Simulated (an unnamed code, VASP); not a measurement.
# Cross-check of HfO2 between VASP and the unnamed code, part 3 of 3

One calculation is typed for both programs; each brings its own data sets. How far apart do they land? The cell is taken from a series of runs on this material, whose earlier steps may have relaxed, scaled, displaced or heated it; both programs get it as it stands.

VASP 6.6.1 and the unnamed code.

So far: VASP: zone-centre phonons, PBE, pair 1; the unnamed code: zone-centre phonons, PBE, pair 1; Comparison; VASP: zone-centre phonons, PBE, pair 2; the unnamed code: zone-centre phonons, PBE, pair 2; Side by side.

## (8) the unnamed code: zone-centre phonons, PBE, pair 3

Level of this step: the unnamed code beside VASP: Kohn-Sham DFT, plane waves, PBE (unnamed code).

Second derivatives magnify differences that forces hide, and they need a tight electronic threshold.

The cell is taken from a series of runs on this material, whose earlier steps may have relaxed, scaled, displaced or heated it; both programs get it as it stands.

input.yaml

```yaml
crystal:
  lattice:
    - [3.2523832784, 0.0, 0.0]
    - [-1.6261916392, 2.8729794728, 0.0]
    - [0.0, 0.0, 28.308]
  atoms:
    - { symbol: Hf, position: [0.0, 0.0, 0.3532570298] }
    - { symbol: O, position: [0.3326373532, 0.6652747064, 0.3869966201] }
    - { symbol: O, position: [0.6673626468, 0.3347252936, 0.3195174395] }
  periodic: [true, true, false]
kpoints:
  mp_grid: { grid: [9, 9, 1] }
hamiltonian:
  xc: pbe
  pseudopotentials: { kind: paw, paw: { folder: soft_1 } }
scf:
  occupations: { method: fixed }
output:
  eigenvalues: true
phonons:
  method: dfpt
```

Run with:

```
> dft run input.yaml --threads 4 --pin off --max-ram 16384MiB --backend cpu --events-out ev --progress --plain --runs-dir out
```

Numbers of over 12 decimals in the logs are rounded to 6 here.

Output:

```text
[...]
Crystal: 3 atoms, lattice volume = 264.511 Å³
Basis set: ecut = 420 eV, 5275 PW (Γ), exchange–correlation on 48×48×384 points (8 copies of the dense FFT grid, shifted against one another)
Bands: 23, of which v1, the nominal top of the filled ones, is band 19 counted from 1 (18 counted from 0)
Symmetry: 4 space group operations
[...]
k-point 2: bands = [... 15 lower, -10.5211, -9.2356, -8.4215, -7.8825, -2.7579, -1.7760, -1.6793, -0.2453]
  k-point 24: bands = [... 15 lower, -10.1862, -9.1982, -8.9479, -7.8676, -2.4518, -2.0126, -1.1023, 1.1651]
[...]
ASR residual: 1.791e-4 → 0.000e0 eV/Å²; symmetrization residual: 4.318e-6 eV/Å²
[...]
ASR residual per site (eV/Å²): 2.94e-5 1.63e-4 1.79e-4
  Γ frequencies (cm⁻¹): 0.00 0.00 0.00 226.91 251.22 491.11 505.34 512.12 528.94
[...]
[key lines of the parts left out:]
SCF converged after 13 iterations
Free energy (F): -16861.824086 eV
Fermi energy:    -7.747141 eV
```

Wall time 51 s (4 threads of Arm Neoverse V1, shared host); peak memory 0.95 GiB.

## (9) VASP: zone-centre phonons, PBE, pair 3

The same cell, functional and mesh now go to VASP, with its own data sets.

INCAR

```
SYSTEM = HfO2
PREC = Accurate
ENCUT = 600
EDIFF = 1E-08
NELM = 120
ISMEAR = 0
SIGMA = 0.01
LREAL = .FALSE.
ALGO = Normal
GGA = PE
NBANDS = 17
LASPH = .TRUE.
LORBIT = 11
LWAVE = .FALSE.
LCHARG = .FALSE.
ISIF = 2
LDIPOL = .TRUE.
IDIPOL = 3
DIPOL = 0.5 0.5 0.353
LVHAR = .TRUE.
IBRION = 8
GGA_COMPAT = .FALSE.
EFERMI = MIDGAP
NELMDL = -8
KPAR = 2
```

POSCAR

```
HfO2
1.0
    3.2523832784      0.0000000000      0.0000000000
   -1.6261916392      2.8729794728      0.0000000000
    0.0000000000      0.0000000000     28.3080000000
Hf O
1 2
Direct
    0.0000000000      0.0000000000      0.3532570298
    0.3326373532      0.6652747064      0.3869966201
    0.6673626468      0.3347252936      0.3195174395
```

KPOINTS

```
Automatic mesh
0
Gamma
9 9 1
0 0 0
```

PAW data sets: Hf_pv and O (PBE family, release 64).

Run with:

```
> mpirun -np 2 vasp_std
```

Output:

```text
[... set-up lines as in an earlier step ...]
 entering main loop
       N       E                     dE             d eps       ncg     rms          rms(c)
DAV:   1     0.151847073098E+03    0.15185E+03   -0.10531E+04  1050   0.105E+03
DAV:   2    -0.112186913371E+02   -0.16307E+03   -0.15595E+03  1165   0.215E+02
DAV:   3    -0.350334625022E+02   -0.23815E+02   -0.23744E+02   995   0.874E+01
DAV:   4    -0.355102585343E+02   -0.47680E+00   -0.47532E+00  1283   0.136E+01
[...]
DAV:  27    -0.298125668992E+02   -0.17100E-06   -0.80970E-10   788   0.111E-04    0.292E-05
DAV:  28    -0.298125669264E+02   -0.27196E-07    0.50164E-11   872   0.519E-05    0.194E-05
DAV:  29    -0.298125669356E+02   -0.91884E-08    0.17153E-10   835   0.334E-05
   1 F= -.29812567E+02 E0= -.29812567E+02  d E =0.000000E+00
 Linear response reoptimize wavefunctions to high precision
DAV:   1    -0.298125669402E+02   -0.45707E-08    0.19562E-10   888   0.203E-05
DAV:   2    -0.298125669402E+02   -0.25466E-10    0.20166E-10   836   0.385E-06
 Linear response DOF=           6
 Linear response progress:
[...]
RMM:  14    -0.363920698291E+00   -0.15223E-07   -0.52580E-08  1606   0.107E-04    0.188E-05
RMM:  15    -0.363920683975E+00    0.14316E-07   -0.41046E-08  1680   0.110E-04    0.136E-05
RMM:  16    -0.363920681890E+00    0.20846E-08   -0.57297E-08  1649   0.103E-04    0.777E-06
 first order change of Fermi-energy  -0.39646E+00
 force on displaced ion       2 direction 2 :   0.000  -8.212   0.360
 Linear response progress:
  Degree of freedom:   6/  6
       N       E                     dE             d eps       ncg     rms          rms(c)
RMM:   1    -0.398338569555E+00   -0.39834E+00    0.25928E-01  2046   0.388E+00
RMM:   2    -0.383266540385E+00    0.15072E-01   -0.10482E-02  1494   0.702E-01    0.695E-01
RMM:   3    -0.383860447539E+00   -0.59391E-03   -0.38347E-03  1453   0.320E-01    0.433E-01
RMM:   4    -0.384963346892E+00   -0.11029E-02   -0.16318E-03  1511   0.227E-01    0.117E-01
[...]
RMM:  24    -0.384788189977E+00   -0.18345E-07    0.62336E-08  1598   0.106E-04    0.753E-07
RMM:  25    -0.384788200813E+00   -0.10836E-07    0.11641E-07  1603   0.105E-04    0.556E-07
RMM:  26    -0.384788205771E+00   -0.49587E-08    0.84574E-08  1560   0.105E-04    0.280E-07
 first order change of Fermi-energy  -0.27879E+01
 force on displaced ion       2 direction 3 :  -0.000   0.419 -13.239
 Linear response finished
```

Hardware: 2 MPI ranks of AMD EPYC 9R45 (Zen 5), shared host.

From OUTCAR (step 9):

```text
  Total       -1.2222294     -2.6521283     -0.4647259      0.0000000      0.0164800      0.0000000
  in kB       -7.4032071    -16.0642952     -2.8149071      0.0000000      0.0998218      0.0000000
  external PRESSURE =      -8.7608031 kB  Pullay stress =       0.0000000 kB

 POSITION                                       TOTAL-FORCE (eV/Angst)
 -----------------------------------------------------------------------------------
      0.00000      0.00000     10.00000        -0.000000      0.000000     -0.000000
      0.00000      1.91132     10.95510         0.000000      0.008730     -0.198141
      1.62619      0.96166      9.04490         0.000000     -0.008730      0.198141
 -----------------------------------------------------------------------------------
    total drift:                               -0.000000     -0.000003      0.000017

[... 1 part as in an earlier step ...]

[... 1 further part left out ...]
```

## (10) Differences

What differs besides the data sets and the points named for the pairs above, as far as they apply: the data sets hold 38 valence electrons in the unnamed code (on its PAW soft_1 files) and 22 in VASP. Total energies have different zeros and are not compared.

Compared:

| quantity | unnamed code | VASP | difference |
| --- | --- | --- | --- |
| frequency 1 of the sorted lists (cm⁻¹) | 0.0 | -43.7 | +43.7 |

That frequency is where the two lists differ most. Here are all the zone-centre modes by rising frequency (cm⁻¹; imaginary ones negative). Three are rigid translations and should lie at zero:

| program | modes |
| --- | --- |
| unnamed code | 0.0, 0.0, 0.0, 226.9, 251.2, 491.1, 505.3, 512.1, 528.9 |
| VASP | -43.7, -0.3, -0.2, 222.0, 246.8, 470.0, 486.2, 500.5, 528.9 |

Not compared: the zone-centre modes one by one (VASP has an acoustic mode far from zero). Where the cell holds vacuum, a pressure given here is an average over it and none of the material.

## (11) Results

```yaml
difference_in_frequency_1_of_the_sorted_lists_zone_centre_phonons_pbe_pair_1: 43 cm⁻¹
difference_in_frequency_1_of_the_sorted_lists_zone_centre_phonons_pbe_pair_2: 44 cm⁻¹
difference_in_frequency_1_of_the_sorted_lists_zone_centre_phonons_pbe_pair_3: 44 cm⁻¹
```

The difference in frequency 1 of the sorted lists is 43 cm⁻¹ (zone-centre phonons, PBE, pair 1). The data sets hold unlike numbers of valence electrons (38 in the unnamed code and 22 in VASP), so part of the differences may come from the potentials. What causes the difference of the zone-centre phonons, PBE, pair 1 pair stays open here. What causes the difference of the zone-centre phonons, PBE, pair 2 pair stays open here. What causes the difference of the zone-centre phonons, PBE, pair 3 pair stays open here. Such differences can come from data sets, numerical settings and the points named under the comparisons, not from the functional's error against experiment.

## Going back: the dipole correction in a response run

Steps 2 and 5, named below, aren't in this part.

The input of VASP's phonon run in step 9 combines linear response (IBRION = 8) with the dipole correction (LDIPOL). VASP doesn't warn of that, but in this version the combination can spoil the modes that move atoms along the normal. The modes show it: a free slab can be moved in any direction at no cost, so three of them must be zero, yet only two lie within 10 cm⁻¹ of zero.

The rerun leaves the dipole correction out. Changes to INCAR:

```diff
-LDIPOL = .TRUE.
-IDIPOL = 3
-DIPOL = 0.5 0.5 0.353
-LVHAR = .TRUE.
-KPAR = 2
+KPAR = 4
```

KPAR shares the k points among the ranks. Before and after:

| run | LDIPOL |
| --- | --- |
| first run | on |
| rerun | off |
| finite displacements | on |

The modes in cm⁻¹, with imaginary ones negative and each column sorted, so that a row need not be the same vibration throughout:

| no. | first run | rerun | finite displacements | unnamed code, unchanged |
| --- | --- | --- | --- | --- |
| 1 | -43.7 | -0.3 | -0.2 | 0.0 |
| 2 | -0.3 | -0.2 | -0.1 | 0.0 |
| 3 | -0.2 | 0.0 | 0.0 | 0.0 |
| 4 | 222.0 | 222.3 | 222.1 | 226.9 |
| 5 | 246.8 | 246.8 | 247.1 | 251.2 |
| 6 | 470.0 | 486.2 | 486.3 | 491.1 |
| 7 | 486.2 | 500.4 | 500.7 | 505.3 |
| 8 | 500.5 | 506.8 | 513.1 | 512.1 |
| 9 | 528.9 | 527.8 | 527.6 | 528.9 |

Finite displacements (IBRION = 6) are an independent check, and do work with the dipole correction. Row by row, the rerun and that check differ by at most 6.3 cm⁻¹. The first run was on 2 MPI ranks of AMD EPYC 9R45 (Zen 5), shared host. The new runs used another build of VASP 6.6.1, on 4 MPI ranks of AMD EPYC (Zen 3) in a virtual machine, shared host.

Other runs of this study shared this setting, and were rerun too (modes are numbered from the lowest):

| run | quantity | first | rerun |
| --- | --- | --- | --- |
| PBE phonon run, first cell vector 3.285 Å (step 2) | mode 1 (cm⁻¹) | -43.3 | -0.2 |
|  | mode 6 (cm⁻¹) | 469.3 | 493.7 |
| PBE phonon run, first cell vector 3.317 Å (step 5) | mode 1 (cm⁻¹) | -43.6 | -0.2 |
|  | mode 6 (cm⁻¹) | 470.2 | 486.1 |

Row by row, the first run and the rerun differ most at no. 1 (-43.7 against -0.3 cm⁻¹), no. 6 (470.0 against 486.2 cm⁻¹) and no. 7 (486.2 against 500.4 cm⁻¹). Row by row, the rerun and the unnamed code differ by at most 5.4 cm⁻¹. These values supersede the first ones. Other numbers and conclusions above still rest on the first settings, and may be off too.

[Lines on the potential files, build, host, timing and source positions are cut from VASP's logs without a mark.]

[Logs are printed without paths, hosts, clocks, repeated set-up lines and the standing remarks that a program may print on its own settings, such as how far it seeks lower states.]

[Hosts, paths, dates, database ids (printed as entryN), source tags and the programs' standing remarks are cut or masked in the printed files.]

[VASP runs that did not converge can be left out without a line of their own.]
